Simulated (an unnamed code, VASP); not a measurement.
# Cross-check of SnTeS between VASP and the unnamed code, part 2 of 3

Wanted: the spread between two codes on one cell, functional and k mesh. The cell is taken from a series of runs on this material, whose earlier steps may have relaxed, scaled, displaced or heated it; both programs get it as it stands.

VASP 6.6.1 and the unnamed code.

So far: The structure; the unnamed code: zone-centre phonons, PBE, pair 1.

### Step 3. VASP: zone-centre phonons, PBE, pair 1

Level of this step: PBE; plane waves and PAW (Sn_d, S, Te) (VASP).

The same cell, functional, mesh and smearing now go to VASP, with its own data sets.

Lines of VASP's logs that name or quote its potential files are left out.

File INCAR:

```
SYSTEM = SnTeS
PREC = Accurate
ENCUT = 500
EDIFF = 1E-08
NELM = 120
ISMEAR = 1
SIGMA = 0.2
LREAL = .FALSE.
ALGO = Normal
GGA = PE
NBANDS = 19
LORBIT = 11
LWAVE = .FALSE.
LCHARG = .FALSE.
ISIF = 2
LDIPOL = .TRUE.
IDIPOL = 3
DIPOL = 0.5 0.5 0.332
LVHAR = .TRUE.
IBRION = 8
LASPH = .TRUE.
GGA_COMPAT = .FALSE.
NELMDL = -8
KPAR = 2
```

File POSCAR:

```
SnTeS
1.0
    4.0508948914      0.0000000000      0.0000000000
   -2.0254474457      3.3732479654      0.0000000000
    0.0000000000      0.0000000000     30.0000000000
Sn S Te
1 1 1
Direct
    0.0028418861      0.0056837721      0.3371580142
    0.3347452773      0.6694905545      0.3838995939
    0.6624128367      0.3248256734      0.2756090584
```

File KPOINTS:

```
Automatic mesh
0
Gamma
12 12 1
0 0 0
```

Potentials, in the order of the species: Sn_d, S and Te (PBE family, release 64).

Launch:

```console
> mpirun -np 2 vasp_std
```

Numbers of over 12 decimals in the logs are rounded to 6 here.

The log of the run:

```text
[banner, memory and clock lines left out]
running    2 mpi-ranks, on    1 nodes
 distrk:  each k-point on    1 cores,    2 groups
 distr:  one band on    1 cores,    1 groups

 POSCAR found type information on POSCAR SnS Te
 POSCAR found :  3 types and       3 ions
 LDA part: xc-table for (Slater+PW92), standard interpolation
 POSCAR, INCAR and KPOINTS ok, starting setup
 FFT: planning ... GRIDC
 FFT: planning ... GRID_SOFT
 FFT: planning ... GRID
 WAVECAR not read
 entering main loop
       N       E                     dE             d eps       ncg     rms          rms(c)
DAV:   1     0.165228708516E+03    0.16523E+03   -0.99421E+03  1978   0.968E+02
DAV:   2     0.791567991130E+01   -0.15731E+03   -0.15422E+03  2167   0.209E+02
DAV:   3    -0.112130105248E+02   -0.19129E+02   -0.19043E+02  2091   0.828E+01
DAV:   4    -0.118557214463E+02   -0.64271E+00   -0.64126E+00  2340   0.181E+01
DAV:   5    -0.118698863993E+02   -0.14165E-01   -0.14164E-01  2524   0.257E+00
DAV:   6    -0.118700280386E+02   -0.14164E-03   -0.14164E-03  2360   0.235E-01
DAV:   7    -0.118700343827E+02   -0.63440E-05   -0.63442E-05  2533   0.434E-02
DAV:   8    -0.118700344770E+02   -0.94321E-07   -0.94550E-07  2371   0.540E-03    0.691E+00
DAV:   9    -0.115267518176E+02    0.34328E+00   -0.16097E+00  2150   0.846E+00    0.457E+00
DAV:  10    -0.115369923944E+02   -0.10241E-01   -0.86665E-01  1847   0.456E+00    0.187E+00
DAV:  11    -0.115120125294E+02    0.24980E-01   -0.32623E-01  1986   0.243E+00    0.470E-01
DAV:  12    -0.115101968116E+02    0.18157E-02   -0.19375E-02  2020   0.967E-01    0.375E-01
DAV:  13    -0.115103577195E+02   -0.16091E-03   -0.48028E-03  2257   0.320E-01    0.251E-01
DAV:  14    -0.115103011558E+02    0.56564E-04   -0.32090E-03  2172   0.272E-01    0.126E-01
[...]
DAV:  27    -0.115103893917E+02   -0.83856E-06   -0.22345E-08  1699   0.476E-04    0.632E-04
DAV:  28    -0.115103896613E+02   -0.26961E-06   -0.35904E-09  1897   0.308E-04    0.462E-04
DAV:  29    -0.115103900294E+02   -0.36809E-06   -0.43547E-09  1700   0.272E-04    0.183E-04
DAV:  30    -0.115103900696E+02   -0.40143E-07    0.23793E-10  1865   0.867E-05    0.200E-04
DAV:  31    -0.115103901609E+02   -0.91349E-07   -0.13369E-10  1483   0.792E-05    0.121E-04
DAV:  32    -0.115103902010E+02   -0.40035E-07    0.23969E-10  1794   0.550E-05    0.113E-04
DAV:  33    -0.115103902164E+02   -0.15465E-07    0.20982E-10  1667   0.560E-05    0.220E-05
DAV:  34    -0.115103902243E+02   -0.79035E-08    0.37774E-10  1572   0.304E-05
   1 F= -.11510390E+02 E0= -.11510223E+02  d E =-.500281E-03
 Linear response reoptimize wavefunctions to high precision
DAV:   1    -0.115103902284E+02   -0.40523E-08    0.41065E-10  1792   0.173E-05
DAV:   2    -0.115103902284E+02    0.20009E-10    0.42163E-10  1192   0.508E-06
 Linear response DOF=           9
 Linear response progress:
  Degree of freedom:   1/  9
       N       E                     dE             d eps       ncg     rms          rms(c)
RMM:   1    -0.209752696029E+00   -0.20975E+00    0.63899E-01  3303   0.128E+01
RMM:   2    -0.215325249941E+00   -0.55726E-02   -0.14903E-02  5134   0.899E-01    0.919E-02
RMM:   3    -0.215196166231E+00    0.12908E-03   -0.12998E-03  5618   0.252E-01    0.498E-02
RMM:   4    -0.214917651209E+00    0.27852E-03   -0.13650E-04  5696   0.845E-02    0.212E-02
RMM:   5    -0.214798158081E+00    0.11949E-03   -0.23443E-05  5651   0.347E-02    0.599E-03
RMM:   6    -0.214803840988E+00   -0.56829E-05   -0.30571E-06  6331   0.132E-02    0.270E-03
RMM:   7    -0.214811829173E+00   -0.79882E-05   -0.40846E-07  6128   0.509E-03    0.536E-04
RMM:   8    -0.214813802791E+00   -0.19736E-05   -0.18842E-07  6320   0.215E-03    0.167E-04
RMM:   9    -0.214814739285E+00   -0.93649E-06    0.10094E-07  6333   0.943E-04    0.531E-05
[...]
force on displaced ion       1 direction 3 :  -0.000  -0.437  -5.092
 Linear response progress:
  Degree of freedom:   4/  9
       N       E                     dE             d eps       ncg     rms          rms(c)
RMM:   1    -0.104223902727E+00   -0.10422E+00    0.36317E-02  6608   0.176E+00
RMM:   2    -0.102807867339E+00    0.14160E-02   -0.36074E-03  5204   0.333E-01    0.117E-01
RMM:   3    -0.103096044878E+00   -0.28818E-03   -0.27660E-04  5370   0.987E-02    0.543E-02
RMM:   4    -0.103414766861E+00   -0.31872E-03   -0.85180E-05  5578   0.494E-02    0.129E-02
RMM:   5    -0.103452823226E+00   -0.38056E-04   -0.58346E-06  5814   0.151E-02    0.556E-03
RMM:   6    -0.103442738835E+00    0.10084E-04   -0.55363E-07  5890   0.443E-03    0.253E-03
RMM:   7    -0.103456999097E+00   -0.14260E-04   -0.20302E-07  5554   0.203E-03    0.257E-04
RMM:   8    -0.103456367944E+00    0.63115E-06    0.30944E-07  6210   0.566E-04    0.118E-04
RMM:   9    -0.103455609531E+00    0.75841E-06    0.61068E-07  5889   0.199E-04    0.520E-05
RMM:  10    -0.103455859987E+00   -0.25046E-06   -0.54630E-07  5834   0.108E-04    0.250E-05
RMM:  11    -0.103456122671E+00   -0.26268E-06    0.53162E-08  6163   0.453E-05    0.179E-05
RMM:  12    -0.103456097805E+00    0.24865E-07    0.35707E-07  5966   0.236E-05    0.277E-06
RMM:  13    -0.103456099823E+00   -0.20181E-08   -0.89951E-08  6273   0.106E-05    0.867E-07
 first order change of Fermi-energy  -0.17519E-03
[...]
RMM:   4    -0.126993663110E+00    0.12560E-02   -0.74580E-04  2933   0.138E-01    0.589E-02
RMM:   5    -0.127085959685E+00   -0.92297E-04   -0.14212E-04  3134   0.580E-02    0.194E-02
RMM:   6    -0.127165229554E+00   -0.79270E-04   -0.89627E-06  3389   0.180E-02    0.123E-02
RMM:   7    -0.127288388896E+00   -0.12316E-03   -0.92842E-06  3303   0.119E-02    0.224E-03
RMM:   8    -0.127299700491E+00   -0.11312E-04   -0.96886E-07  3503   0.337E-03    0.181E-03
RMM:   9    -0.127341092818E+00   -0.41392E-04   -0.90909E-07  3024   0.317E-03    0.140E-03
RMM:  10    -0.127359324572E+00   -0.18232E-04   -0.56649E-07  3255   0.201E-03    0.550E-04
RMM:  11    -0.127375597799E+00   -0.16273E-04   -0.19505E-06  3011   0.184E-03    0.319E-04
RMM:  12    -0.127375830175E+00   -0.23238E-06    0.17794E-07  3221   0.867E-04    0.140E-04
RMM:  13    -0.127378287624E+00   -0.24574E-05    0.10607E-06  3171   0.894E-04    0.805E-05
RMM:  14    -0.127376909209E+00    0.13784E-05   -0.66633E-07  3396   0.360E-04    0.585E-05
RMM:  15    -0.127375993500E+00    0.91571E-06   -0.17322E-07  3109   0.343E-04    0.770E-05
RMM:  16    -0.127375497823E+00    0.49568E-06    0.14754E-07  3504   0.119E-04    0.228E-05
RMM:  17    -0.127374773175E+00    0.72465E-06   -0.17576E-08  3250   0.103E-04    0.815E-06
RMM:  18    -0.127374616511E+00    0.15666E-06    0.25981E-08  3435   0.474E-05    0.986E-06
RMM:  19    -0.127374554383E+00    0.62128E-07    0.19634E-08  3300   0.290E-05    0.233E-06
RMM:  20    -0.127374558273E+00   -0.38897E-08    0.21110E-08  3248   0.184E-05    0.120E-06
 first order change of Fermi-energy  -0.10265E+01
 force on displaced ion       2 direction 3 :  -0.000  -0.416  -8.292
 Linear response progress:
  Degree of freedom:   7/  9
       N       E                     dE             d eps       ncg     rms          rms(c)
RMM:   1    -0.437159895016E-01   -0.43716E-01    0.27694E-02  6333   0.888E-01
RMM:   2    -0.436049668796E-01    0.11102E-03   -0.19311E-03  5021   0.227E-01    0.624E-02
RMM:   3    -0.437202519910E-01   -0.11529E-03   -0.12286E-04  5506   0.673E-02    0.393E-02
RMM:   4    -0.438714222373E-01   -0.15117E-03   -0.24031E-05  5589   0.317E-02    0.757E-03
RMM:   5    -0.438942997406E-01   -0.22878E-04   -0.14224E-06  6014   0.829E-03    0.299E-03
RMM:   6    -0.438953031303E-01   -0.10034E-05   -0.22974E-07  5572   0.325E-03    0.409E-04
RMM:   7    -0.438962634599E-01   -0.96033E-06   -0.45590E-09  6015   0.882E-04    0.239E-04
RMM:   8    -0.438970391946E-01   -0.77573E-06    0.24527E-08  5699   0.338E-04    0.375E-05
RMM:   9    -0.438970412208E-01   -0.20262E-08    0.58359E-08  6371   0.100E-04    0.230E-05
 first order change of Fermi-energy  -0.14436E-03
 force on displaced ion       3 direction 1 :  -2.100   0.002   0.000
 Linear response progress:
  Degree of freedom:   8/  9
       N       E                     dE             d eps       ncg     rms          rms(c)
RMM:   1    -0.430400036749E-01   -0.43040E-01    0.24254E-02  3679   0.868E-01
RMM:   2    -0.428463653328E-01    0.19364E-03   -0.17483E-03  2936   0.219E-01    0.607E-02
RMM:   3    -0.429645834819E-01   -0.11822E-03   -0.11205E-04  3250   0.648E-02    0.370E-02
RMM:   4    -0.431165144839E-01   -0.15193E-03   -0.24599E-05  3234   0.312E-02    0.750E-03
RMM:   5    -0.431389222157E-01   -0.22408E-04   -0.20549E-06  3381   0.919E-03    0.338E-03
RMM:   6    -0.431379977976E-01    0.92442E-06   -0.28571E-07  3112   0.323E-03    0.186E-03
RMM:   7    -0.431386221718E-01   -0.62437E-06   -0.80714E-08  3217   0.211E-03    0.319E-04
RMM:   8    -0.431396224657E-01   -0.10003E-05    0.26575E-08  3406   0.600E-04    0.192E-04
RMM:   9    -0.431401407074E-01   -0.51824E-06    0.21487E-07  3296   0.259E-04    0.363E-05
RMM:  10    -0.431401298190E-01    0.10888E-07    0.10363E-07  3567   0.829E-05    0.185E-05
RMM:  11    -0.431401138090E-01    0.16010E-07    0.64299E-08  3368   0.414E-05    0.847E-06
RMM:  12    -0.431401382959E-01   -0.24487E-07    0.42345E-08  3619   0.234E-05    0.665E-06
RMM:  13    -0.431401580163E-01   -0.19720E-07    0.24231E-09  3302   0.309E-05    0.364E-06
RMM:  14    -0.431401459299E-01    0.12086E-07    0.52342E-08  3428   0.134E-05    0.247E-06
RMM:  15    -0.431401430338E-01    0.28961E-08   -0.10529E-08  3250   0.966E-06    0.124E-06
 first order change of Fermi-energy  -0.12793E+00
 force on displaced ion       3 direction 2 :  -0.000  -1.681   0.096
 Linear response progress:
  Degree of freedom:   9/  9
       N       E                     dE             d eps       ncg     rms          rms(c)
RMM:   1    -0.795477605991E-01   -0.79548E-01    0.41216E-02  3635   0.141E+00
RMM:   2    -0.713146795029E-01    0.82331E-02   -0.77418E-03  3319   0.430E-01    0.194E-01
RMM:   3    -0.709854628484E-01    0.32922E-03   -0.52174E-03  3228   0.285E-01    0.170E-01
[... 9 lines left out ...]
RMM:  13    -0.695435297878E-01   -0.14060E-05   -0.72622E-07  3393   0.101E-03    0.111E-04
RMM:  14    -0.695430760757E-01    0.45371E-06    0.39699E-07  3411   0.255E-04    0.992E-05
RMM:  15    -0.695415662892E-01    0.15098E-05   -0.22871E-07  3281   0.415E-04    0.408E-05
RMM:  16    -0.695412759012E-01    0.29039E-06    0.33532E-07  3241   0.124E-04    0.412E-05
RMM:  17    -0.695403854413E-01    0.89046E-06   -0.12342E-07  3247   0.132E-04    0.146E-05
RMM:  18    -0.695401513146E-01    0.23413E-06    0.51889E-08  3267   0.512E-05    0.103E-05
RMM:  19    -0.695399351337E-01    0.21618E-06   -0.37867E-08  3284   0.430E-05    0.463E-06
RMM:  20    -0.695399411945E-01   -0.60609E-08    0.15859E-08  3530   0.143E-05    0.257E-06
 first order change of Fermi-energy  -0.13055E+01
 force on displaced ion       3 direction 3 :  -0.000   0.113  -5.930
 Linear response finished
```

Parts of OUTCAR (step 3):

```text
ion  position               nearest neighbor table
   1  0.003  0.006  0.337-   2 2.64   2 2.71   2 2.71   3 2.94   3 2.94   3 2.95
   2  0.335  0.669  0.384-   1 2.64   1 2.71   1 2.71
   3  0.662  0.325  0.276-   1 2.94   1 2.94   1 2.95

  LATTYP: Found a base centered orthorhombic cell.
 ALAT       =     4.0508948914
 B/A-ratio  =     1.6654334688
 C/A-ratio  =     7.4057710220

 Subroutine GETGRP returns: Found  2 space group operations
 (whereof  2 operations were pure point group operations)

The static configuration has the point symmetry C_1h.

 Found     43 irreducible k-points:

   k-points           NKPTS =     43   k-points in BZ     NKDIM =     43   number of bands    NBANDS=     19

   dimension x,y,z NGX =    30 NGY =   30 NGZ =  224
   dimension x,y,z NGXF=    60 NGYF=   60 NGZF=  448

   ENCUT  =  500.0 eV  36.75 Ry    6.06 a.u.   7.39  7.17 54.70*2*pi/ulx,y,z

   NELECT =      26.0000    total number of electrons

 k-points in reciprocal lattice and weights: Automatic mesh
   0.00000000  0.00000000  0.00000000       0.007
   0.08333333  0.00000000  0.00000000       0.028
   0.16666667  0.00000000  0.00000000       0.028
   0.25000000  0.00000000  0.00000000       0.028
   0.33333333  0.00000000  0.00000000       0.028
   0.41666667  0.00000000  0.00000000       0.028
   0.50000000  0.00000000  0.00000000       0.014
   0.00000000  0.08333333  0.00000000       0.014
   0.08333333  0.08333333  0.00000000       0.028
[...]
0.16666667  0.41666667  0.00000000       0.014
   0.00000000  0.50000000  0.00000000       0.007

 dipolmoment           0.000000      0.000000      0.052428 electrons x Angstroem

 average (electrostatic) potential at core
       1-110.5084       2 -94.5690       3 -97.1113

  Total       -1.1626608     -0.7050764      0.0012283      0.0000000     -0.0019932      0.0000000
  in kB       -4.5440503     -2.7556640      0.0048008      0.0000000     -0.0077899      0.0000000
  external PRESSURE =      -2.4316378 kB  Pullay stress =       0.0000000 kB

  energy-cutoff  :      500.00
  volume of cell :      409.94
      direct lattice vectors                 reciprocal lattice vectors
     4.050894891  0.000000000  0.000000000     0.246859034  0.148225095  0.000000000
    -2.025447446  3.373247965  0.000000000     0.000000000  0.296450190  0.000000000
     0.000000000  0.000000000 30.000000000     0.000000000  0.000000000  0.033333333

 POSITION                                       TOTAL-FORCE (eV/Angst)
 -----------------------------------------------------------------------------------
      0.00000      0.01917     10.11474        -0.000000      0.002122      0.004344
      0.00000      2.25836     11.51699        -0.000000     -0.001973      0.003513
      2.02545      1.09572      8.26827         0.000000     -0.000149     -0.007856
 -----------------------------------------------------------------------------------
    total drift:                               -0.000000      0.000474     -0.000305

 Eigenvectors and eigenvalues of the dynamical matrix
 ----------------------------------------------------

   1 f  =    8.519076 THz    53.526936 2PiTHz  284.165802 cm-1    35.232053 meV
             X         Y         Z           dx          dy          dz
      0.000000  0.019173 10.114740    -0.000000   -0.033603   -0.359383
      0.000000  2.258358 11.516988    -0.000000    0.070964    0.928342
      2.025447  1.095718  8.268272     0.000000   -0.003254    0.053381

   2 f  =    4.582651 THz    28.793645 2PiTHz  152.860780 cm-1    18.952313 meV
             X         Y         Z           dx          dy          dz
      0.000000  0.019173 10.114740     0.000000    0.471781    0.052455
      0.000000  2.258358 11.516988     0.000000   -0.866503    0.109640
      2.025447  1.095718  8.268272    -0.000000   -0.023682   -0.106123

   3 f  =    3.968723 THz    24.936223 2PiTHz  132.382355 cm-1    16.413313 meV
             X         Y         Z           dx          dy          dz
      0.000000  0.019173 10.114740     0.380884    0.000000    0.000000
      0.000000  2.258358 11.516988    -0.920191    0.000000    0.000000
      2.025447  1.095718  8.268272     0.090421    0.000000   -0.000000

   4 f  =    3.845413 THz    24.161439 2PiTHz  128.269154 cm-1    15.903341 meV
             X         Y         Z           dx          dy          dz
      0.000000  0.019173 10.114740    -0.000000   -0.088862    0.413693
      0.000000  2.258358 11.516988     0.000000    0.108357    0.199172
      2.025447  1.095718  8.268272     0.000000    0.031920   -0.876660

   5 f  =    2.696461 THz    16.942365 2PiTHz   89.944261 cm-1    11.151662 meV
             X         Y         Z           dx          dy          dz
      0.000000  0.019173 10.114740    -0.652154   -0.000000    0.000000
      0.000000  2.258358 11.516988    -0.198033   -0.000000   -0.000000
      2.025447  1.095718  8.268272     0.731763    0.000000    0.000000

   6 f  =    2.420525 THz    15.208607 2PiTHz   80.740020 cm-1    10.010482 meV
             X         Y         Z           dx          dy          dz
      0.000000  0.019173 10.114740     0.000000   -0.580374   -0.010797
      0.000000  2.258358 11.516988     0.000000   -0.341403    0.001272
      2.025447  1.095718  8.268272    -0.000000    0.738237    0.038705

   7 f/i=    0.011318 THz     0.071110 2PiTHz    0.377514 cm-1     0.046806 meV
             X         Y         Z           dx          dy          dz
      0.000000  0.019173 10.114740     0.655456   -0.000000   -0.000000
      0.000000  2.258358 11.516988     0.337686   -0.000000   -0.000000
      2.025447  1.095718  8.268272     0.675534   -0.000000   -0.000000

   8 f/i=    0.015218 THz     0.095619 2PiTHz    0.507628 cm-1     0.062938 meV
             X         Y         Z           dx          dy          dz
      0.000000  0.019173 10.114740    -0.000000   -0.656886   -0.000519
      0.000000  2.258358 11.516988    -0.000000   -0.339305   -0.000390
      2.025447  1.095718  8.268272    -0.000000   -0.673330   -0.000204

   9 f/i=    1.457326 THz     9.156648 2PiTHz   48.611156 cm-1     6.027012 meV
             X         Y         Z           dx          dy          dz
      0.000000  0.019173 10.114740     0.000000    0.007990   -0.834766
      0.000000  2.258358 11.516988     0.000000   -0.026674   -0.294090
      2.025447  1.095718  8.268272     0.000000    0.006602   -0.464606

 ELASTIC MODULI CONTR FROM IONIC RELAXATION (kBar)
 Direction    XX          YY          ZZ          XY          YZ          ZX
 --------------------------------------------------------------------------------
 XX         -50.3429    -41.4641    -69.8748      0.0000     10.4296     -0.0000
 YY         -41.4641    -63.7050    -74.6691      0.0000     -3.7890     -0.0000
 ZZ         -69.8748    -74.6691   -130.8786      0.0000      6.1292     -0.0000
 XY           0.0000      0.0000      0.0000    -20.5968      0.0000     -3.7046
 YZ          10.4296     -3.7890      6.1292      0.0000    -15.1186     -0.0000
 ZX          -0.0000     -0.0000     -0.0000     -3.7046     -0.0000    -65.1178
 --------------------------------------------------------------------------------

 vacuum level on the upper side and lower side of the slab         2.581         1.887
```

Energies printed during the response cycles are not total energies of the cell.

### Step 4. Comparison

Known differences besides the potentials themselves: the unnamed code cuts the interaction across the vacuum, VASP repeats the sheet with a dipole correction (LDIPOL); the data sets hold 36 valence electrons in the unnamed code (on its PAW soft_1 files) and 26 in VASP; the cutoff is 420 eV in the unnamed code and 500 eV in VASP. Total energies have different zeros and are not compared.

Compared:

```tsv
quantity	unnamed code	VASP	difference
frequency 1 of the sorted lists (cm⁻¹)	0.0	-48.6	+48.6
```

That frequency is where the two lists differ most. Here are all the zone-centre modes by rising frequency (cm⁻¹; imaginary ones negative). Three are rigid translations and should lie at zero:

```tsv
program	modes
unnamed code	0.0, 0.0, 0.0, 81.0, 90.0, 133.9, 138.2, 154.8, 273.7
VASP	-48.6, -0.5, -0.4, 80.7, 89.9, 128.3, 132.4, 152.9, 284.2
```

Not compared: the zone-centre modes one by one (VASP has an acoustic mode far from zero). Where the cell holds vacuum, a pressure given here is an average over it and none of the material.

### Correction: the dipole correction in a response run

The input of VASP's phonon run in step 3 combines linear response (IBRION = 8) with the dipole correction (LDIPOL). VASP doesn't warn of that, but in this version the combination can spoil the modes that move atoms along the normal. The modes show it: a free slab can be moved in any direction at no cost, so three of them must be zero, yet only two lie within 10 cm⁻¹ of zero.

The rerun leaves the dipole correction out. Changes to INCAR:

```diff
-LDIPOL = .TRUE.
-IDIPOL = 3
-DIPOL = 0.5 0.5 0.332
-LVHAR = .TRUE.
-KPAR = 2
+KPAR = 16
```

KPAR shares the k points among the ranks. The runs of the test:

| run | LDIPOL |
| --- | --- |
| first run | on |
| rerun | off |
| finite displacements | on |

The modes in cm⁻¹, with imaginary ones negative and each column sorted, so that a row need not be the same vibration throughout:

| no. | first run | rerun | finite displacements | unnamed code, unchanged |
| --- | --- | --- | --- | --- |
| 1 | -48.6 | -0.5 | -0.3 | 0.0 |
| 2 | -0.5 | -0.4 | -0.3 | 0.0 |
| 3 | -0.4 | -0.2 | -0.2 | 0.0 |
| 4 | 80.7 | 80.8 | 80.9 | 81.0 |
| 5 | 89.9 | 90.0 | 89.9 | 90.0 |
| 6 | 128.3 | 132.3 | 132.4 | 133.9 |
| 7 | 132.4 | 138.4 | 138.5 | 138.2 |
| 8 | 152.9 | 152.8 | 153.1 | 154.8 |
| 9 | 284.2 | 273.9 | 274.2 | 273.7 |

Finite displacements (IBRION = 6) are an independent check, and do work with the dipole correction. Row by row, the rerun and that check differ by at most 0.4 cm⁻¹. The first run was on 2 MPI ranks of AMD EPYC 7R43 (Zen 3), shared host. The new runs used another build of VASP 6.6.1, on 16 MPI ranks of AMD EPYC (Zen 3) in a virtual machine, shared host.

Row by row, the first run and the rerun differ most at no. 1 (-48.6 against -0.5 cm⁻¹), no. 7 (132.4 against 138.4 cm⁻¹) and no. 9 (284.2 against 273.9 cm⁻¹). Row by row, the rerun and the unnamed code differ by at most 2.0 cm⁻¹. These values supersede the first ones. Other numbers and conclusions above still rest on the first settings, and may be off too.

[end of part 2 of 3]

[Lines on the potential files, build, host, timing and source positions are cut from VASP's logs without a mark.]

[Logs are printed without paths, hosts, clocks, repeated set-up lines and the standing remarks that a program may print on its own settings, such as how far it seeks lower states.]

[Hosts, paths, dates, database ids (printed as entryN), source tags and the programs' standing remarks are cut or masked in the printed files.]

[VASP runs that did not converge can be left out without a line of their own.]
